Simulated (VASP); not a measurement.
# MgO (P6_3mc) in VASP: a series of runs

Runs on MgO. Level: LDA. Tasks: single point.

All numbers are computed with VASP 6.6.1; they aren't measurements. Logs are shortened: lines on timing, memory, paths and dates and some standing lists are left out, and cuts for length are marked.

### 1 The cell of the first run

It takes space group P6_3mc (No. 186, hexagonal). Conventional cell: a = 3.031 Å, b = 3.031 Å, c = 5.935 Å, α = 90.00°, β = 90.00°, γ = 120.00°. Within 2.5 Å of Mg (site symmetry 3m) lie 4 O at 1.85 to 2.38 Å. O (site symmetry 3m) has 4 Mg at 1.85 to 2.38 Å within 2.5 Å.

### 2 Single point, LDA

Input file INCAR:

```
ALGO = Normal ; EDIFF = 1E-7
ENCUT = 520 ; ISIF = 2
ISMEAR = 0 ; LASPH = T
LCHARG = F ; LREAL = F
LWAVE = F ; NBANDS = 16
NELM = 100 ; PREC = Accurate
SIGMA = 0.05
```

Input file KPOINTS:

```
k-points
0
Gamma
  9 9 6
```

Input file POSCAR:

```
MgO
1.0
    3.0307939861      0.0000000000      0.0000000000
   -1.5153969931      2.6247445856      0.0000000000
    0.0000000000      0.0000000000      5.9353018253
Mg O
2 2
Direct
    0.3333333333      0.6666666667      0.0021597400
    0.6666666667      0.3333333333      0.5021597400
    0.3333333333      0.6666666667      0.4024402600
    0.6666666667      0.3333333333      0.9024402600
```

Potentials or basis: VASP PAW LDA potentials, release 64 (Mg, O).

Command:

```console
> cat potpaw_LDA.64/Mg/POTCAR potpaw_LDA.64/O/POTCAR > POTCAR
> mpirun -np 1 vasp_std > vasp.out
```

OUTCAR:

```text
EDIFF = 1E-7
   ENCUT = 520
   ISIF = 2
   ISMEAR = 0
   LASPH = T
   LREAL = F
   NELM = 100
   PREC = Accurate

 ion  position               nearest neighbor table
   1  0.333  0.667  0.002-   4 1.85   4 1.85   4 1.85   3 2.38   2 3.45   2 3.45   2 3.45   2 3.45
                             2 3.45   2 3.45
   2  0.667  0.333  0.502-   3 1.85   3 1.85   3 1.85   4 2.38   1 3.45   1 3.45   1 3.45   1 3.45
                             1 3.45   1 3.45
   3  0.333  0.667  0.402-   2 1.85   2 1.85   2 1.85   1 2.38
   4  0.667  0.333  0.902-   1 1.85   1 1.85   1 1.85   2 2.38

  LATTYP: Found a hexagonal cell.
 ALAT       =     3.0307939861
 C/A-ratio  =     1.9583323223

  Lattice vectors:

 A1 = (   3.0307939861,   0.0000000000,   0.0000000000)
 A2 = (  -1.5153969931,   2.6247445856,   0.0000000000)
 A3 = (   0.0000000000,   0.0000000000,   5.9353018253)

Analysis of symmetry for initial positions (statically):
=====================================================================
 Subroutine PRICEL returns:
 Original cell was already a primitive cell.

 Routine SETGRP: Setting up the symmetry group for a
 hexagonal supercell.

 Subroutine GETGRP returns: Found 12 space group operations
 (whereof  6 operations were pure point group operations)
 out of a pool of 24 trial point group operations.

The static configuration has the point symmetry C_3v.
 The point group associated with its full space group is C_6v.

Analysis of symmetry for dynamics (positions and initial velocities):
=====================================================================
 Subroutine PRICEL returns:
 Original cell was already a primitive cell.

 Routine SETGRP: Setting up the symmetry group for a
 hexagonal supercell.

 Subroutine GETGRP returns: Found 12 space group operations
 (whereof  6 operations were pure point group operations)
 out of a pool of 24 trial point group operations.

The dynamic configuration has the point symmetry C_3v.
 The point group associated with its full space group is C_6v.

 Subroutine INISYM returns: Found 12 space group operations
 (whereof  6 operations are pure point group operations),
 and found     1 'primitive' translations

[... 92 lines left out ...]
   ISPIN  =      1    spin polarized calculation?
   LNONCOLLINEAR =      F non collinear calculations
   LSORBIT =      F    spin-orbit coupling
   LASPH  =      T    aspherical Exc in radial PAW
   ENCUT  =  520.0 eV  38.22 Ry    6.18 a.u.   5.64  5.64 11.04*2*pi/ulx,y,z
   NELM   =    100;   NELMIN=  2; NELMDL= -5     # of ELM steps
   EDIFF  = 0.1E-06   stopping-criterion for ELM
   LREAL  =      F    real-space projection
   EDIFFG = 0.1E-05   stopping-criterion for IOM
   NSW    =      0    number of steps for IOM
   IBRION =     -1    ionic relax: 0-MD 1-quasi-New 2-CG
   NFREE  =      0    steps in history (QN), initial steepest desc. (CG)
   ISIF   =      2    stress and relaxation
   ISYM   =      2    0-nonsym 1-usesym 2-fastsym
   POTIM  = 0.5000    time-step for ionic-motion
   TEBEG  =    0.0;   TEEND  =   0.0 temperature during run
   PSTRESS=    0.0 pullay stress
   NELECT =      16.0000    total number of electrons
   NUPDOWN=      -1.0000    fix difference up-down
   EMIN   =  10.00;   EMAX   =-10.00  energy-range for DOS
   EFERMI =   0.00;   METHOD = LEGACY
   ISMEAR =     0;   SIGMA  =   0.05  broadening in eV -4-tet -1-fermi 0-gaus
   EFERMI_NEDOS =   21; number of points for ismear=-14 and -15
   IALGO  =     38    algorithm
   IMIX   =      4    mixing-type and parameters
     AMIX     =   0.40;   BMIX     =  1.00
     AMIX_MAG =   1.60;   BMIX_MAG =  1.00
  volume/ion in A,a.u.               =      11.80        79.66
  Fermi-wavevector in a.u.,A,eV,Ry     =   1.141351  2.156842 17.724080  1.302683
  Thomas-Fermi vector in A             =   2.278052
   LORBIT       =      0    0 simple, 1 ext, 2 COOP (PROOUT), +10 PAW based schemes
   GGA     = CA    functional components
   LHFCALC =     F    Hartree Fock is set to
   AEXX    =    0.0000 exact exchange contribution
   IVDW    =     0    specifies the selected vdW correction
   LEPSILON=     F    determine dielectric tensor
   LRPA    =     F    only Hartree local field effects (RPA)
 non-spin polarized calculation
 Gauss-broadening in eV      SIGMA  =   0.05
  energy-cutoff  :      520.00
  volume of cell :       47.22
 maximum number of plane-waves:      1291
 NGX is ok and might be reduce to    24
   NGX = 11   NGY = 11   NGZ = 23

 number of electron      16.0000013 magnetization

 Free energy of the ion-electron system (eV)
  ---------------------------------------------------
  ext. energy  EPLUGINS =         0.00000000
  ---------------------------------------------------
  free energy    TOTEN  =       -25.10315508 eV

  energy without entropy =      -25.10315508  energy(sigma->0) =      -25.10315508

 E-fermi :   0.8296     XC(G=0): -10.2103

 val. band max:        0.5575480882   @ k =   0.0000   0.0000   0.0000
 cond. band min:       3.7922854146   @ k =   0.0000   0.0000   0.0000
 fundamental gap:      3.2347373264
 Fermi energy:         0.8295640944

 k-point     1 :       0.0000    0.0000    0.0000
  band No.  band energies     occupation
      1     -15.2535      2.00000
      2     -14.8155      2.00000
      3      -2.8677      2.00000
      4       0.1186      2.00000
      5       0.4781      2.00000
      6       0.4781      2.00000
[... 433 lines left out ...]
      3      -1.8088      2.00000
      4      -1.2577      2.00000
      5      -1.2577      2.00000
      6      -1.1852      2.00000
[... 8 lines left out ...]
     15      14.2628      0.00000
     16      18.3003      0.00000

 [... further k-points ...]
[... 5 lines left out ...]
  --------------------------------------------------------------------------------------
  -------------------------------------------------------------------------------------
  Total        6.8186938      6.8186938     -5.9937063     -0.0000000      0.0000000      0.0000000
  in kB      231.3798283    231.3798283   -203.3853950     -0.0000000      0.0000000      0.0000000
  external PRESSURE =      86.4580872 kB  Pullay stress =       0.0000000 kB

 VOLUME and BASIS-vectors are now :
 -----------------------------------------------------------------------------
  energy-cutoff  :      520.00
  volume of cell :       47.22
      direct lattice vectors                 reciprocal lattice vectors
     3.030793986  0.000000000  0.000000000     0.329946544  0.190494726  0.000000000
    -1.515396993  2.624744586  0.000000000     0.000000000  0.380989452  0.000000000
     0.000000000  0.000000000  5.935301825     0.000000000  0.000000000  0.168483428

 POSITION                                       TOTAL-FORCE (eV/Angst)
 -----------------------------------------------------------------------------------
     -0.00000      1.74983      0.01282        -0.000000     -0.000000      1.187894
      1.51540      0.87491      2.98047        -0.000000     -0.000000      1.187894
     -0.00000      1.74983      2.38860         0.000000     -0.000000     -1.187894
      1.51540      0.87491      5.35626        -0.000000      0.000000     -1.187894
 -----------------------------------------------------------------------------------
    total drift:                               -0.000000     -0.000000     -0.000484

  FREE ENERGIE OF THE ION-ELECTRON SYSTEM (eV)
  ---------------------------------------------------
  free  energy   TOTEN  =       -25.1031550753 eV

  energy  without entropy=      -25.1031550753  energy(sigma->0) =      -25.10315508
```

Wall time 41 s (1 thread of Intel Xeon 8259CL, shared host); peak memory 0.17 GiB.

What came out:

- Free energy: -25.1032 eV
- Pressure: 8.6 GPa
- Largest force: 1.188 eV/Å
- Band gap on the k mesh: 3.23 eV, direct

Forces in eV/Å, atoms in the order of the input:
```
Mg   0.000  0.000  1.188
Mg   0.000  0.000  1.188
O    0.000  0.000 -1.188
O    0.000  0.000 -1.188
```

Caveat: forces of over 1 eV/Å act on the atoms, so gaps and moduli don't describe the material at rest.

### 3 Single point, LDA

Input file INCAR:

```
PREC = Accurate
ENCUT = 600
EDIFF = 1E-6
ISMEAR = 0
SIGMA = 0.05
LREAL = False
LASPH = True
NELM = 120
ALGO = Normal
ISIF = 2
LWAVE = False
LCHARG = False
NBANDS = 16
ISYM = 0
GGA_COMPAT = False
```

Input file KPOINTS:

```
regular mesh
0
Gamma
  9 9 6
```

Input file POSCAR:

```
MgO
1.0
    3.3531047684      0.0000000000      0.0000000000
   -1.6765523842      2.9038739109      0.0000000000
    0.0000000000      0.0000000000      4.8491028539
Mg O
2 2
Direct
    0.3333333333      0.6666666667      0.0021597400
    0.6666666667      0.3333333333      0.5021597400
    0.3333333333      0.6666666667      0.4024402600
    0.6666666667      0.3333333333      0.9024402600
```

Potentials or basis: VASP PAW LDA potentials, release 64 (Mg, O).

Command:

```console
> cat potpaw_LDA.64/Mg/POTCAR potpaw_LDA.64/O/POTCAR > POTCAR
> mpirun -np 1 vasp_std > vasp.out
```

It took 3.5 min on 1 thread of Intel Xeon 8259CL, shared host; peak memory 0.32 GiB.

Results (log left out):

```yaml
Free_energy: -26.1979 eV
Pressure: -5.8 GPa
Largest_force: 0.401 eV/Å
Band_gap_on_the_k_mesh: 3.30 eV, direct
```

Forces in eV/Å, atoms in the order of the input:
```
Mg   0.000  0.000 -0.401
Mg   0.000  0.000 -0.401
O    0.000  0.000  0.401
O    0.000  0.000  0.401
```

Stress tensor (GPa, compression positive):
```
-8.68  0.00  0.00
 0.00 -8.68  0.00
 0.00  0.00 -0.17
```

Levels at points of the mesh, in eV from the valence-band top:
```csv
k point,band 5,band 6,band 7,band 8,band 9,band 10,band 11,band 12
"(0.00, 0.00, 0.00)",-0.93,-0.51,-0.51,0.00,3.30,8.22,10.36,13.40
"(0.00, 0.00, 0.50)",-0.72,-0.72,-0.72,-0.72,5.82,5.82,13.20,13.20
```

A k mesh can miss the band edges. A hybrid or GW would open this gap; LDA tends to underestimate it.

### 4 Single point, LDA

Input file INCAR:

```
SYSTEM = MgO
  ALGO = Normal
  EDIFF = 1E-6
  ENCUT = 600
  GGA = CA
  GGA_COMPAT = .FALSE.
  ISIF = 2
  ISMEAR = 0
  LASPH = .TRUE.
  LCHARG = .FALSE.
  LREAL = .FALSE.
  LWAVE = .FALSE.
  NBANDS = 24
  NELM = 120
  PREC = Accurate
  SIGMA = 0.05
```

Input file KPOINTS:

```
k-points
0
G
  9 9 6
  0 0 0
```

Input file POSCAR:

```
MgO
1.0
    3.4919221997      0.0000000000      0.0000000000
   -1.7459610999      3.0240933330      0.0000000000
    0.0000000000      0.0000000000      4.4712249954
Mg O
2 2
Direct
    0.3333333333      0.6666666667      0.0021597400
    0.6666666667      0.3333333333      0.5021597400
    0.3333333333      0.6666666667      0.4024402600
    0.6666666667      0.3333333333      0.9024402600
```

Potentials or basis: VASP PAW LDA potentials, release 64 (Mg_sv, O).

Command:

```console
> cat potpaw_LDA.64/Mg_sv/POTCAR potpaw_LDA.64/O/POTCAR > POTCAR
> mpirun -np 1 vasp_std > vasp.out
```

Run time: 20 s. Hardware: 1 thread of Intel Xeon 6975P-C (Granite Rapids), shared host; peak memory 0.18 GiB.

The run converged. Its results:

| Property | Result |
| --- | --- |
| Free energy | -25.3722 eV |
| Pressure | -0.9 GPa |
| Largest force | 2.607 eV/Å |
| Band gap on the k mesh | 3.20 eV, direct |

Forces in eV/Å, atoms in the order of the input:
```
Mg   0.000  0.000 -2.607
Mg   0.000  0.000 -2.607
O    0.000  0.000  2.607
O    0.000  0.000  2.607
```

Stress tensor (GPa, compression positive):
```
-12.78   0.00   0.00
  0.00 -12.78   0.00
  0.00   0.00  22.94
```

Levels at points of the mesh, in eV from the valence-band top:
```tsv
k point	band 12	band 13	band 14	band 15	band 16	band 17	band 18	band 19	band 20	band 21
(0.00, 0.00, 0.00)	-1.22	-1.22	-0.57	-0.57	0.00	3.20	8.23	11.04	12.37	12.37
(0.00, 0.00, 0.50)	-2.05	-0.90	-0.90	-0.90	-0.90	5.83	5.83	12.85	12.85	12.85
```

Caveat: the cutoff is under 1.25 times the usual one of these potentials, so pressure, stress and relaxed cells hold a basis-set (Pulay) error; forces of over 1 eV/Å act on the atoms, so gaps and moduli don't describe the material at rest. A k mesh can miss the band edges.

(Continued in part 2 of 2.)

Refining the calculation:

A setting needs another look in one of the VASP runs behind these results (MgO, LDA, 9×9×6 mesh, Mg_sv). ENCUT = 600 eV leaves little margin over the default cutoff (ENMAX) of the Mg_sv potential. An incomplete basis shows most in the stress, where it acts as a false pressure (Pulay stress), and so also in a relaxed cell. The usual choice for stresses is about 1.3 times the largest ENMAX.

So the calculation was run again with this line in the INCAR, and nothing else changed:

```
ENCUT = 650
```

|  | first run | second run |
| --- | --- | --- |
| pressure (GPa) | -0.87 | -1.17 |
| gap on the k mesh (eV) | 3.20 | 3.20 |
| largest force on an atom (eV/Å) | 2.607 | 2.608 |

With the change the pressure falls by 0.30 GPa. As far as this setting goes, the second run's values are the better ones. The other settings and the input cell are as before, and weren't tested.

Both runs used VASP 6.6.1, the later one in a build with local bug fixes that don't change this comparison. The second took 30 s on one core of an Intel Xeon 6975P-C, on a shared host.
